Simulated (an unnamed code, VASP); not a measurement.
# ZrSe2 in two plane-wave programs, part 2 of 2

Wanted: the spread between two codes on one cell, functional and k mesh. The cell is taken from a series of runs on this material, whose earlier steps may have relaxed, scaled, displaced or heated it; both programs get it as it stands.

VASP 6.6.1 and the unnamed code.

So far: Starting point; VASP: zone-centre phonons, LDA.

**3. The unnamed code: zone-centre phonons, LDA**

Level of this step: the unnamed code beside VASP: Kohn-Sham DFT, plane waves, LDA (unnamed code).

The unnamed code runs on its PAW soft_1 files.

The same cell, functional (in two slightly different forms) and mesh now go to the unnamed code, which takes its cutoff from its data sets.

input.yaml

```yaml
crystal:
  lattice:
    - [3.6130792839, 0.0, 0.0]
    - [-1.806539642, 3.1915988146, 0.0]
    - [0.0, 0.0, 30.46]
  atoms:
    - { symbol: Zr, position: [0.3346719519, 0.6693439038, 0.3282994091] }
    - { symbol: Se, position: [0.6659973573, 0.3319947147, 0.3828760204] }
    - { symbol: Se, position: [0.6659973573, 0.3319947147, 0.2737227978] }
  periodic: [true, true, false]
kpoints:
  mp_grid: { grid: [9, 9, 1] }
hamiltonian:
  xc: lda
  pseudopotentials: { kind: paw, paw: { folder: soft_1 }, xc_functional: pbe }
scf:
  occupations: { method: fixed }
output:
  eigenvalues: true
phonons:
  method: dfpt
```

Run with:

```bash
> dft run input.yaml --threads 4 --pin off --max-ram 16384MiB --backend cpu --events-out ev --progress --plain --runs-dir out
```

Numbers of over 12 decimals in the logs are rounded to 6 here.

The program printed:

```text
Warning: crystal.symmetry: narrowed to the stabiliser of the run's FFT grids — unitary ops 4 → 2. A phonons.method: dfpt run fills in the rows of the dynamical matrix that it does not solve by its symmetry operations, which is exact only for operations that map its FFT grids onto themselves: filled in by any other, the frequencies could depend on the order in which like atoms are typed, or, by more than the grids' own error, on where the crystal sits among the grids' points. Excluded: 2 operations. The run can therefore solve more perturbations, solve them on more k-points, or both, and cost more. [rest of the remark cut]
Engine: dft, aarch64-unknown-linux-gnu
Pseudopotentials: kind: paw
Pseudopotential: Zr, paw, valence charge 12, recommended cutoff 420 eV (normal), soft_1/Zr.paw
Pseudopotential: Se, paw, valence charge 16, recommended cutoff 420 eV (normal), soft_1/Se.paw
Functional definition: SPW92
  exchange = slater_x
  correlation = pw_c
Crystal: 3 atoms, lattice volume = 351.249 Å³
Basis set: ecut = 420 eV, 6805 PW (Γ), exchange–correlation on 50×50×432 points (8 copies of the dense FFT grid, shifted against one another)
Bands: 27, of which v1, the nominal top of the filled ones, is band 22 counted from 1 (21 counted from 0)
Symmetry: 4 space group operations
k-points: 25 of 81 (irreducible under 2 space group operations, time reversal used)
Non-local potential: Zr, projectors of the file, l = 0: 3, l = 1: 2, l = 2: 2, l = 3: 1
Non-local potential: Se, projectors of the file, l = 0: 2, l = 1: 2, l = 2: 3, l = 3: 1
PAW form: soft (Blöchl's): semilocal exchange-correlation on the pseudo side does not see the compensation charge
PAW frozen core: Zr, regenerated for the run's functional, and the local potential with it (the file was generated under x = pbe(κ = 0.804, μ = 0.219515), c = pbe(β = 0.066725))
PAW frozen core: Se, regenerated for the run's functional, and the local potential with it (the file was generated under x = pbe(κ = 0.804, μ = 0.219515), c = pbe(β = 0.066725))
PAW one-centre angular grid: Zr, 590 points (default); XC on 64 Gauss nodes
PAW one-centre angular grid: Se, 590 points (default); XC on 64 Gauss nodes
Initial density: superposition of atomic densities (neutral atoms: chi_scale 0, normalization atom)
Initial wavefunctions: pseudopotential atomic-orbital guess
Functional: x = slater, c = lda
SCF iter   1: F=—  HF=-14848.032911 eV  |F-HF|=—  |Δ(HF+E_count)|=         —  Δρ=1.78e-2  dr2=1.73e0  ethr=3.10e-3  ⟨swp⟩=7.3  Hψ=3096  notcnv=0  defer=63
preconditioner: auto → Resta (q_TF=auto, 1.930 Å⁻¹)  ε∞=1.9  [insulator: Δε(μ)=1.061 eV  Ē_g=8.317 eV  n_scr=18 (ndim 8)  ℏωp=7.9 eV  f_vac=0.762  ε∞_Penn≈1.9  vacuum switching on, ρ_ref=5.0e-3 e/Å³]
SCF iter   2: F=—  HF=-14847.532248 eV  |F-HF|=—  |Δ(HF+E_count)|=   5.01e-1  Δρ=7.71e-3  dr2=3.74e-1  ethr=3.10e-3  ⟨swp⟩=3.5  Hψ=1399  notcnv=0  defer=59
SCF iter   3: F=—  HF=-14847.492122 eV  |F-HF|=—  |Δ(HF+E_count)|=   4.01e-2  Δρ=5.12e-3  dr2=2.43e-1  ethr=8.50e-4  ⟨swp⟩=4.0  Hψ=1239  notcnv=0  defer=71
SCF iter   4: F=—  HF=-14847.450775 eV  |F-HF|=—  |Δ(HF+E_count)|=   4.13e-2  Δρ=1.71e-3  dr2=7.62e-3  ethr=5.52e-4  ⟨swp⟩=3.0  Hψ=1015  notcnv=0  defer=71
SCF iter   5: F=—  HF=-14847.450546 eV  |F-HF|=—  |Δ(HF+E_count)|=   2.28e-4  Δρ=3.63e-4  dr2=3.57e-4  ethr=1.73e-5  ⟨swp⟩=3.5  Hψ=1451  notcnv=0  defer=75
SCF iter   6: F=—  HF=-14847.450558 eV  |F-HF|=—  |Δ(HF+E_count)|=   1.18e-5  Δρ=7.73e-5  dr2=2.03e-5  ethr=8.11e-7  ⟨swp⟩=3.2  Hψ=1316  notcnv=0  defer=75
SCF iter   7: F=—  HF=-14847.450564 eV  |F-HF|=—  |Δ(HF+E_count)|=   5.80e-6  Δρ=2.34e-5  dr2=1.54e-6  ethr=4.61e-8  ⟨swp⟩=3.4  Hψ=1301  notcnv=0  defer=75
SCF iter   8: F=—  HF=-14847.450639 eV  |F-HF|=—  |Δ(HF+E_count)|=   7.51e-5  Δρ=2.62e-6  dr2=3.41e-8  ethr=3.49e-9  ⟨swp⟩=3.4  Hψ=1441  notcnv=0  defer=73
SCF iter   9: F=—  HF=-14847.450639 eV  |F-HF|=—  |Δ(HF+E_count)|=   6.42e-8  Δρ=6.84e-7  dr2=1.93e-9  ethr=7.75e-11  ⟨swp⟩=3.8  Hψ=1468  notcnv=0  defer=71
SCF iter  10: F=-14847.450639 eV  HF=-14847.450639 eV  |F-HF|=8.35e-10  |Δ(HF+E_count)|=   1.08e-8  Δρ=1.60e-7  dr2=8.55e-11  ethr=1.00e-12  ⟨swp⟩=23.0  Hψ=6883  notcnv=0
SCF 1 converged in 10 iterations: F = -14847.450639 eV  dr2 = 8.55e-11
  greatest PAW one-centre occupation: 1.000 electrons in one spin orbital (limit 2), on the Se atom at site 2 (counted from 0), in its partial waves of l = 2
DFPT response loops at Γ: preconditioner auto → none (the input reference at scf.mixing.eps_inf says where Resta's filter doesn't serve); β = 0.50; Broyden in place of MSR1
SCF converged after 10 iterations
Free energy (F): -14847.450639 eV
Harris-Foulkes:  -14847.450639 eV  (|F-HF|=8.35e-10)
Internal energy: -14847.450639 eV  (E = F + TS)
E sigma→0 (E₀):  -14847.450639 eV
Fermi energy:    -6.480122 eV
--- Per-component energies (eV) ---
  E_band       = -1540.122324
  E_kinetic    = 540.104612
  E_local      = -95483.283978  (includes V_loc(G=0)·N_el)
  E_nonlocal   = -623.181457
  E_hartree    = 47438.341009
  E_xc         = -323.790914
  E_vxc        = -364.484776  (∫ρ·V_xc dr)
  E_paw        = -6950.336938  (= ΣΔE_a)
  E_vpaw       = -485.956949  (= ΣTr[D̂ρ^β])
  E_aug_tail   = -0.000774  (compensation charges beyond the density's cutoff)
  E_ewald      = 40549.892680
  E_core_change = 4.805120  (= ΣΔE_core)
  E_smearing   = -0.000000  (= −TS)
  E_closure    = 0.000000  (closes the sum)
  Σ components = -14847.450639   (vs F -14847.450639, Δ=0.00e0)
--- Band table (eV; the first three rows and the last of 25) ---
  k-point 0: bands = [... 18 lower, -7.6990, -6.9430, -6.8674, -6.7297, -4.5373, -2.8430, -2.8165, -2.7850, ... 1 higher]
  k-point 1: bands = [... 18 lower, -7.5879, -7.5290, -6.9441, -6.5908, -4.7622, -2.9852, -2.9825, -2.7078, ... 1 higher]
  k-point 2: bands = [... 18 lower, -8.2816, -7.3869, -7.3073, -6.6803, -5.3660, -2.9756, -2.9060, -2.8013, ... 1 higher]
  k-point 24: bands = [... 18 lower, -9.0728, -8.2152, -7.8297, -6.7318, -5.6484, -2.9954, -2.5727, -2.3990, ... 1 higher]
--- Phonons (Γ-DFPT): 9 representative perturbations + reference, on 25 of 81 k-points (Σ response iterations 38) ---
  ASR residual: 4.108e-4 → 0.000e0 eV/Å²; symmetrization residual: 1.814e-5 eV/Å²
  The last average, over the group as it would stand without the narrowing to the FFT grids, took up to 5.963e-6 eV/Å² of the zone centre's force constants
  ASR residual per site (eV/Å²): 4.11e-4 1.77e-4 1.77e-4
  Γ frequencies (cm⁻¹): 0.00 0.00 0.00 52.75 60.95 188.66 194.89 216.07 253.08
  non-analytic LO–TO correction: not included (Born effective charges unavailable; polar crystals: no LO–TO splitting at Γ)
```

Run time: 81 s. Hardware: 4 threads of Arm Neoverse V1, shared host; peak memory 1.2 GiB.

In the SCF lines HF is the Harris–Foulkes energy and dr2 the Hartree energy of the density residual, in eV; the loop may stop once dr2 is under the threshold and the program's other checks hold. Hψ counts applications of the Hamiltonian.

**4. Comparison**

Known differences besides the potentials themselves: the two LDA forms differ slightly; fixed occupations in the unnamed code, narrow Gaussian smearing in VASP; the unnamed code cuts the interaction across the vacuum, VASP repeats the sheet with a dipole correction (LDIPOL); the data sets hold 44 valence electrons in the unnamed code (on its PAW soft_1 files) and 24 in VASP; the cutoff is 420 eV in the unnamed code and 500 eV in VASP; VASP's log shows a relativistic correction to its local exchange, the unnamed code's none. Total energies have different zeros and are not compared.

The two programs side by side:

```csv
quantity,unnamed code,VASP,difference
frequency 1 of the sorted lists (cm⁻¹),0.0,-163.4,+163.4
```

That frequency is where the two lists differ most. Here are all the zone-centre modes by rising frequency (cm⁻¹; imaginary ones negative). Three are rigid translations and should lie at zero:

```csv
program,modes
unnamed code,"0.0, 0.0, 0.0, 52.8, 61.0, 188.7, 194.9, 216.1, 253.1"
VASP,"-163.4, -0.2, -0.1, 53.2, 61.2, 190.0, 196.1, 216.7, 350.6"
```

Not compared: the zone-centre modes one by one (VASP has an acoustic mode far from zero). Where the cell holds vacuum, a pressure given here is an average over it and none of the material.

**5. Outcome**

```json
{
 "difference in frequency 1 of the sorted lists (zone-centre phonons, LDA)": "163 cm⁻¹"
}
```

**Reading.** The difference in frequency 1 of the sorted lists is 163 cm⁻¹ (zone-centre phonons, LDA). The data sets hold unlike numbers of valence electrons (44 in the unnamed code and 24 in VASP), so part of the differences may come from the potentials. What causes the difference of the zone-centre phonons, LDA pair stays open here. Such differences can come from data sets, numerical settings and the points named under the comparisons, not from the functional's error against experiment.

**Rerun: the dipole correction in a response run**

The run discussed here is shown in an earlier part, not in this one.

The input of VASP's phonon run of ZrSe2 at LDA combines linear response (IBRION = 8) with the dipole correction (LDIPOL). VASP doesn't warn of that, but in this version the combination can spoil the modes that move atoms along the normal. The modes show it: a free slab can be moved in any direction at no cost, so three of them must be zero, yet only two lie within 10 cm⁻¹ of zero.

The rerun leaves the dipole correction out. Changes to INCAR:

```diff
-LDIPOL = .TRUE.
-IDIPOL = 3
-DIPOL = 0.5 0.5 0.328
-LVHAR = .TRUE.
-KPAR = 2
+KPAR = 4
```

KPAR shares the k points among the ranks. The runs side by side:

| run | LDIPOL |
| --- | --- |
| first run | on |
| rerun | off |
| finite displacements | on |

The modes in cm⁻¹, with imaginary ones negative and each column sorted, so that a row need not be the same vibration throughout:

| no. | first run | rerun | finite displacements | unnamed code, unchanged |
| --- | --- | --- | --- | --- |
| 1 | -163.4 | -0.1 | -0.1 | 0.0 |
| 2 | -0.2 | -0.1 | 0.0 | 0.0 |
| 3 | -0.1 | 0.0 | 0.0 | 0.0 |
| 4 | 53.2 | 53.2 | 53.4 | 52.8 |
| 5 | 61.2 | 61.1 | 61.3 | 61.0 |
| 6 | 190.0 | 189.9 | 189.9 | 188.7 |
| 7 | 196.1 | 196.0 | 196.1 | 194.9 |
| 8 | 216.7 | 216.6 | 216.7 | 216.1 |
| 9 | 350.6 | 253.0 | 253.7 | 253.1 |

Finite displacements (IBRION = 6) are an independent check, and do work with the dipole correction. Row by row, the rerun and that check differ by at most 0.8 cm⁻¹. Differences are taken before rounding. The first run was on 2 MPI ranks of Intel Xeon Platinum 8559C (Emerald Rapids), shared host. The new runs used another build of VASP 6.6.1, on 4 MPI ranks of AMD EPYC (Zen 3) in a virtual machine, shared host.

Row by row, the first run and the rerun differ most at no. 1 (-163.4 against -0.1 cm⁻¹) and no. 9 (350.6 against 253.0 cm⁻¹). Row by row, the rerun and the unnamed code differ by at most 1.2 cm⁻¹. The new values replace the first ones. The other numbers above are still those of the first settings.

[Lines on the potential files, build, host, timing and source positions are cut from VASP's logs without a mark.]

[Logs are printed without paths, hosts, clocks, repeated set-up lines and the standing remarks that a program may print on its own settings, such as how far it seeks lower states.]

[Hosts, paths, dates, database ids (printed as entryN), source tags and the programs' standing remarks are cut or masked in the printed files.]

[VASP runs that did not converge can be left out without a line of their own.]
